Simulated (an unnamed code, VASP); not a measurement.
# Cross-check of TaNbAg2O6 between VASP and the unnamed code, part 2 of 2

One calculation is typed for both programs; each brings its own data sets. How far apart do they land? The cell is taken from a series of runs on this material, whose earlier steps may have relaxed, scaled, displaced or heated it; both programs get it as it stands.

VASP 6.6.1 and the unnamed code.

So far: The structure; the unnamed code: G0W0 gap, LDA.

In doubt: one-shot GW on d or f shells is unsure (step 2), so the values of those runs are not to be relied on.

### Step 3. VASP: G0W0 gap, LDA

Level of this step: G0W0 on LDA; plane waves and PAW (Ta_sv_GW, Nb_sv_GW, Ag_sv_GW, O_GW) (VASP).

The same cell, functional (in two slightly different forms) and mesh now go to VASP, with its own data sets.

Lines of VASP's logs that name or quote its potential files are left out.

The run reads the wave functions of an earlier VASP run, which isn't shown here.

INCAR

```
SYSTEM = TaNbAg2O6
PREC = Accurate
ENCUT = 440
ISMEAR = 0
SIGMA = 0.01
LREAL = .FALSE.
GGA = CA
NBANDS = 135
LASPH = .TRUE.
ALGO = EVGW0
NELMGW = 1
ENCUTGW = 114.29
NOMEGA = 64
PRECFOCK = Fast
NBANDSGW = 58
LWAVE = .FALSE.
LCHARG = .FALSE.
```

POSCAR

```
TaNbAg2O6
1.0
    4.0085970000      0.0000000000      0.0000000000
    0.0000000000      4.0085970000      0.0000000000
    0.0000000000      0.0000000000      8.0222330000
Ta Nb Ag O
1 1 2 6
Direct
    0.5000000000      0.5000000000      0.5000000000
    0.5000000000      0.5000000000      0.0000000000
    0.0000000000      0.0000000000      0.7500000000
    0.0000000000      0.0000000000      0.2500000000
    0.5000000000      0.0000000000      0.0000000000
    0.5000000000      0.0000000000      0.5000000000
    0.5000000000      0.5000000000      0.7485230000
    0.5000000000      0.5000000000      0.2514770000
    0.0000000000      0.5000000000      0.0000000000
    0.0000000000      0.5000000000      0.5000000000
```

KPOINTS

```
Automatic mesh
0
Gamma
2 2 1
0 0 0
```

PAW data sets: Ta_sv_GW, Nb_sv_GW, Ag_sv_GW and O_GW (LDA family, release 64).

On the command line:

```console
export OMP_NUM_THREADS=3
mpirun -np 1 vasp_std
```

Numbers of over 12 decimals in the logs are rounded to 6 here.

The program printed:

```text
[banner, memory and clock lines left out]
running    1 mpi-ranks, on    1 nodes
 distrk:  each k-point on    1 cores,    1 groups
 distr:  one band on    1 cores,    1 groups
 Offloading initialized ...    1 GPUs detected
 POSCAR found type information on POSCAR TaNbAgO
 POSCAR found :  4 types and      10 ions
|                                                                             |
|           W    W    AA    RRRRR   N    N  II  N    N   GGGG   !!!           |
|           W    W   A  A   R    R  NN   N  II  NN   N  G    G  !!!           |
|           W    W  A    A  R    R  N N  N  II  N N  N  G       !!!           |
|           W WW W  AAAAAA  RRRRR   N  N N  II  N  N N  G  GGG   !            |
|           WW  WW  A    A  R   R   N   NN  II  N   NN  G    G                |
|           W    W  A    A  R    R  N    N  II  N    N   GGGG   !!!           |
|                                                                             |
|     The default for ENCUTGWSOFT is different in this version of VASP.       |
|     please manually set ENCUTGWSOFT =114.29 in the INCAR file.              |
|                                                                             |

 LDA part: xc-table for (Slater(with rela. corr.)+CA(PZ))
 , standard interpolation
 found WAVECAR, reading the header
 POSCAR, INCAR and KPOINTS ok, starting setup
 FFT: planning ... GRIDC
 FFT: planning ... GRID_SOFT
 FFT: planning ... GRID
 reading WAVECAR
 the WAVECAR file was read successfully
 initial charge from wavefunction

 The Fermi energy was updated, please check that it is located mid-gap
 values below the HOMO (VB) or above the LUMO (CB) will cause erroneous energies
 E-fermi :   4.6846

 calculate exact exchange contribution
 the WAVEDER file was read successfully
|                                                                             |
|           W    W    AA    RRRRR   N    N  II  N    N   GGGG   !!!           |
|           W    W   A  A   R    R  NN   N  II  NN   N  G    G  !!!           |
|           W    W  A    A  R    R  N N  N  II  N N  N  G       !!!           |
|           W WW W  AAAAAA  RRRRR   N  N N  II  N  N N  G  GGG   !            |
|           WW  WW  A    A  R   R   N   NN  II  N   NN  G    G                |
|           W    W  A    A  R    R  N    N  II  N    N   GGGG   !!!           |
|                                                                             |
|     Automatic setting of frequency mesh for GW failed. Frequency mesh       |
|     properly not suitable for determining QP energies. Consider             |
|     increasing number of kpoints.                                           |
|                                                                             |

energies w=
    0.000    0.000    0.987    0.000    1.972    0.000    2.952    0.000
    3.926    0.000    4.891    0.000    5.847    0.000    6.792    0.000
    7.724    0.000    8.644    0.000    9.552    0.000   10.446    0.000
   11.329    0.000   12.199    0.000   13.058    0.000   13.908    0.000
   14.749    0.000   15.582    0.000   16.409    0.000   17.231    0.000
   18.051    0.000   18.869    0.000   19.688    0.000   20.509    0.000
   21.335    0.000   22.168    0.000   23.010    0.000   23.864    0.000
   24.731    0.000   25.616    0.000   26.521    0.000   27.450    0.000
   28.406    0.000   29.393    0.000   30.417    0.000   31.481    0.000
   32.594    0.000   33.759    0.000   34.986    0.000   36.283    0.000
   37.660    0.000   39.129    0.000   40.703    0.000   42.400    0.000
   44.239    0.000   46.241    0.000   48.438    0.000   50.862    0.000
   53.558    0.000   56.578    0.000   59.992    0.000   63.888    0.000
   68.380    0.000   73.624    0.000   79.827    0.000   87.285    0.000
   96.420    0.000  107.870    0.000  122.631    0.000  142.361    0.000
  170.041    0.000  211.613    0.000  280.878    0.000  418.924    0.000
 responsefunction array rank=     353
 LDA part: xc-table for (Slater(with rela. corr.)+CA(PZ))
 , standard interpolation

 allocating  64 responsefunctions rank=   353
 shmem allocating  64 responsefunctions rank=   353
 response function shared by NCSHMEM nodes    1
 Doing            64  frequencies on each core in blocks of            64
NQ=   1    0.0000    0.0000    0.0000,
|.........|.........|.........|.........|.........|.........|.........|.........
 performed         80000 updates of chi_q(r,r)
 total number of BLAS operations         80.73 Gflops
NQ=   2    0.5000    0.0000    0.0000,
|.........|.........|.........|.........|.........|.........|.........|.........
 performed        176000 updates of chi_q(r,r)
 total number of BLAS operations        171.15 Gflops
NQ=   3    0.5000    0.5000    0.0000,
|.........|.........|.........|.........|.........|.........|.........|.........
 performed        256000 updates of chi_q(r,r)
 total number of BLAS operations        240.85 Gflops
 resolving degeneracies of screened two electron integrals

 calculate QP shifts <psi_nk| G(iteration)W_0 |psi_nk>: iteration 1
 entering main loop
```

Parts of OUTCAR (step 3):

```text
ion  position               nearest neighbor table
   1  0.500  0.500  0.500-   7 1.99   8 1.99   6 2.00  10 2.00   6 2.00  10 2.00
   2  0.500  0.500  0.000-   5 2.00   9 2.00   5 2.00   9 2.00   8 2.02   7 2.02
   3  0.000  0.000  0.750-
   4  0.000  0.000  0.250-
   5  0.500  0.000  0.000-   2 2.00   2 2.00
   6  0.500  0.000  0.500-   1 2.00   1 2.00
   7  0.500  0.500  0.749-   1 1.99   2 2.02
   8  0.500  0.500  0.251-   1 1.99   2 2.02
   9  0.000  0.500  0.000-   2 2.00   2 2.00
  10  0.000  0.500  0.500-   1 2.00   1 2.00

  LATTYP: Found a simple tetragonal cell.
 ALAT       =     4.0085970000
 C/A-ratio  =     2.0012570483

 Subroutine GETGRP returns: Found 16 space group operations
 (whereof 16 operations were pure point group operations)

The static configuration has the point symmetry D_4h.

 Found      3 irreducible k-points:

   k-points           NKPTS =      3   k-points in BZ     NKDIM =      4   number of bands    NBANDS=    135

   dimension x,y,z NGX =    28 NGY =   28 NGZ =   56
   dimension x,y,z NGXF=    56 NGYF=   56 NGZF=  112

   ENCUT  =  440.0 eV  32.34 Ry    5.69 a.u.   6.86  6.86 13.72*2*pi/ulx,y,z

   NELECT =     100.0000    total number of electrons

  energy-cutoff  :      440.00
  volume of cell :      128.91
      direct lattice vectors                 reciprocal lattice vectors
     4.008597000  0.000000000  0.000000000     0.249463840  0.000000000  0.000000000
     0.000000000  4.008597000  0.000000000     0.000000000  0.249463840  0.000000000
     0.000000000  0.000000000  8.022233000     0.000000000  0.000000000  0.124653572

 k-points in reciprocal lattice and weights: Automatic mesh
   0.00000000  0.00000000  0.00000000       0.250
   0.50000000  0.00000000  0.00000000       0.500
   0.50000000  0.50000000  0.00000000       0.250

 E-fermi :   4.6846

 QP shifts <psi_nk| G(iteration)W_0 |psi_nk>: iteration 1
 for sc-GW calculations column KS-energies equals QP-energies in previous step
 and V_xc(KS)=  KS-energies - (<T + V_ion + V_H > + <T+V_H+V_ion>^1  + <V_x>^1)
 k-point   1 :       0.0000    0.0000    0.0000
  band No.  KS-energies  QP-energies   sigma(KS)   V_xc(KS)     V^pw_x(r,r')   Z            occupation Imag(sigma)
    ...
     47       3.0850       3.2989     -19.8555     -20.1485     -25.4653       0.7302       2.0000       0.5188
     48       3.8661       3.8359     -22.5087     -22.4677     -28.0979       0.7386       2.0000       0.5094
     49       3.9251       3.8912     -22.6018     -22.5560     -28.1656       0.7406       2.0000       0.5026
     50       3.9251       3.8912     -22.6018     -22.5560     -28.1656       0.7406       2.0000       0.5026
     51       5.1985       6.8245     -14.3723     -16.4846     -10.1574       0.7698       0.0000      -0.3731
     52       5.5702       7.1386     -14.5554     -16.5808     -10.5672       0.7744       0.0000      -0.3648
     53       5.5702       7.1386     -14.5554     -16.5808     -10.5672       0.7744       0.0000      -0.3648
     54       5.5901       6.7882     -10.6679     -12.1573      -6.7191       0.8044       0.0000      -0.3022
    ...

 k-point   2 :       0.5000    0.0000    0.0000
  band No.  KS-energies  QP-energies   sigma(KS)   V_xc(KS)     V^pw_x(r,r')   Z            occupation Imag(sigma)
    ...
     47       3.8689       3.8426     -22.5055     -22.4698     -28.1006       0.7383       2.0000       0.5097
     48       3.9253       3.8907     -22.6070     -22.5604     -28.1707       0.7404       2.0000       0.5027
     49       3.9306       3.9072     -22.5880     -22.5564     -28.1571       0.7403       2.0000       0.5031
     50       4.1708       4.4487     -20.7140     -21.0945     -26.0432       0.7305       2.0000       0.4753
     51       5.4113       7.0406     -13.6371     -15.7372      -9.4128       0.7758       0.0000      -0.3732
     52       7.7381       9.5080     -16.4539     -18.8321     -12.4005       0.7442       0.0000      -0.5003
     53       7.9404       9.7173     -16.0773     -18.4467     -11.8893       0.7500       0.0000      -0.5095
     54       8.2211       9.9855     -15.7316     -18.0686     -11.7425       0.7550       0.0000      -0.4873
    ...

 k-point   3 :       0.5000    0.5000    0.0000
  band No.  KS-energies  QP-energies   sigma(KS)   V_xc(KS)     V^pw_x(r,r')   Z            occupation Imag(sigma)
    ...
     47       3.8745       4.2533     -19.3876     -19.9113     -24.6878       0.7234       2.0000       0.4873
     48       3.8770       4.2503     -19.3970     -19.9125     -24.6978       0.7241       2.0000       0.4874
     49       3.8770       4.2503     -19.3970     -19.9125     -24.6978       0.7241       2.0000       0.4874
     50       4.1696       4.4492     -20.7076     -21.0902     -26.0408       0.7308       2.0000       0.4749
     51       7.2263       8.6556      -9.7854     -11.5580      -5.4286       0.8063       0.0000      -0.3444
     52       7.9860       9.7706     -16.2463     -18.6339     -12.0768       0.7475       0.0000      -0.5170
     53       7.9860       9.7706     -16.2463     -18.6339     -12.0768       0.7475       0.0000      -0.5170
     54       8.6040      10.4183     -14.0532     -16.4386      -8.9553       0.7606       0.0000      -0.5873
    ...
```

### Step 4. Comparison

Known differences besides the potentials themselves: the two LDA forms differ slightly; fixed occupations in the unnamed code, narrow Gaussian smearing in VASP; the cutoff is 420 eV in the unnamed code and 440 eV in VASP; VASP's log shows a relativistic correction to its local exchange, the unnamed code's none; the unnamed code integrates over frequency by contour deformation, VASP on a grid of NOMEGA points; the unnamed code's G0W0 levels solve the quasiparticle equation, VASP's are linearised. Total energies have different zeros and are not compared.

Both answers:

| quantity | unnamed code | VASP | difference |
| --- | --- | --- | --- |
| G0W0 gap on the mesh (eV) | 1.88 | 2.34 | -0.46 |
| Kohn-Sham gap under it (eV) | 1.04 | 1.03 | +0.01 |

VASP's log warns that its frequency grid doesn't suit quasiparticle energies on this mesh.

### Step 5. Summary of results

| Property | Result |
| --- | --- |
| difference in G0W0 gap on the mesh (G0W0 gap, LDA) | -0.46 eV |

What this shows: The difference in G0W0 gap on the mesh is -0.46 eV (G0W0 gap, LDA). What causes the difference of the G0W0 gap, LDA pair stays open here. Such differences can come from data sets, numerical settings and the points named under the comparisons, not from the functional's error against experiment.

### Correction: the frequency grid was too coarse

The log of VASP's run of step 3 flags a fault:

```text
 -----------------------------------------------------------------------------
|                                                                             |
|           W    W    AA    RRRRR   N    N  II  N    N   GGGG   !!!           |
|           W    W   A  A   R    R  NN   N  II  NN   N  G    G  !!!           |
|           W    W  A    A  R    R  N N  N  II  N N  N  G       !!!           |
|           W WW W  AAAAAA  RRRRR   N  N N  II  N  N N  G  GGG   !            |
|           WW  WW  A    A  R   R   N   NN  II  N   NN  G    G                |
|           W    W  A    A  R    R  N    N  II  N    N   GGGG   !!!           |
|                                                                             |
|     Automatic setting of frequency mesh for GW failed. Frequency mesh       |
|     properly not suitable for determining QP energies. Consider             |
|     increasing number of kpoints.                                           |
|                                                                             |
 -----------------------------------------------------------------------------
```

With NOMEGA = 64 and the range left to VASP, the grid reaches 419 eV, and near 10 eV its points lie 0.89 eV apart. Its first step, 0.99 eV, is too large beside a starting gap of 1.03 eV. The warning suggests more k points, but the grid itself can be refined on the same mesh. A coarse grid also brings a wide broadening, because the default CSHIFT goes as OMEGAMAX/NOMEGA, and that shifts the quasiparticle levels.

The cure is more frequencies, with the end of the grid's dense part (OMEGAMAX) set by hand. CSHIFT is fixed as well, or the broadening would change with every grid. After a fresh ground state and empty bands, the GW step runs with these changes:

```diff
-NOMEGA = 64
+NOMEGA = 384
+MAXMEM = 1400
+OMEGAMAX = 30
+CSHIFT = 0.2
```

MAXMEM only caps each rank's memory. Started by `mpirun -np 5 vasp_std`, it gives these band edges in OUTCAR:

```text
 k-point   2 :       0.5000    0.0000    0.0000
  band No.  KS-energies  QP-energies   sigma(KS)   V_xc(KS)     V^pw_x(r,r')   Z            occupation Imag(sigma)
    ...
     50       4.1708       4.6016     -20.4736     -21.0945     -26.0432       0.6938       2.0000       0.0734
    ...
 k-point   1 :       0.0000    0.0000    0.0000
  band No.  KS-energies  QP-energies   sigma(KS)   V_xc(KS)     V^pw_x(r,r')   Z            occupation Imag(sigma)
    ...
     51       5.1985       6.5709     -14.5904     -16.4846     -10.1574       0.7245       0.0000      -0.0684
```

One finer run alone wouldn't show convergence, so it is part of a series:

| run | NOMEGA | OMEGAMAX (eV) | CSHIFT (eV) | spacing near 10 eV (eV) | grid warning | gap (eV) |
| --- | --- | --- | --- | --- | --- | --- |
| first run | 64 | default | default | 0.89 | yes | 2.339 |
| the same again | 64 | default | default | 0.89 | yes | 2.339 |
| test | 192 | 30 | 0.4 | 0.31 | no | 2.016 |
| test | 192 | 30 | 0.2 | 0.31 | no | 1.972 |
| rerun | 384 | 30 | 0.2 | 0.15 | no | 1.969 |
| test | 384 | 30 | 0.1 | 0.15 | no | 1.957 |

Doubling the grid from 192 to 384 points moves the gap by 3 meV, and the warning is gone. Halving the broadening from 0.4 to 0.2 eV moves it by 44 meV, and halving it again by 13 meV. That leaves about 0.03 eV of doubt from the frequency integration. Differences are taken before rounding. The first run was on 1 × NVIDIA H100 80GB HBM3 (shared with other runs) with 1 MPI rank × 3 threads of AMD EPYC 7R13 (Zen 3), shared host. The new runs used another build of VASP 6.6.1, on 5 MPI ranks of AMD EPYC (Zen 4) in a virtual machine, shared host.

The quasiparticle gap on this mesh is 1.97 eV, not 2.34 eV: the first grid put it 0.37 eV (19 %) too high. The GW correction to the starting gap is +0.94 eV in place of +1.31 eV. The smallest direct gap goes from 2.59 to 2.20 eV. Any other number that rests on VASP's first quasiparticle levels is still that of the coarse grid. Convergence in the bands, the response cutoff and the k mesh is a separate matter, which this test doesn't settle.

Beside the unnamed code, whose run is unchanged:

| quantity (eV) | unnamed code | VASP, first | VASP, rerun | difference, first | difference, rerun |
| --- | --- | --- | --- | --- | --- |
| G0W0 gap | 1.88 | 2.34 | 1.97 | -0.46 | -0.09 |

The two programs' G0W0 gaps were 0.46 eV apart, and now are 0.09 eV apart. Most of the first difference came from VASP's frequency grid.

[Lines on the potential files, build, host, timing and source positions are cut from VASP's logs without a mark.]

[Logs are printed without paths, hosts, clocks, repeated set-up lines and the standing remarks that a program may print on its own settings, such as how far it seeks lower states.]

[Hosts, paths, dates, database ids (printed as entryN), source tags and the programs' standing remarks are cut or masked in the printed files.]

[VASP runs that did not converge can be left out without a line of their own.]
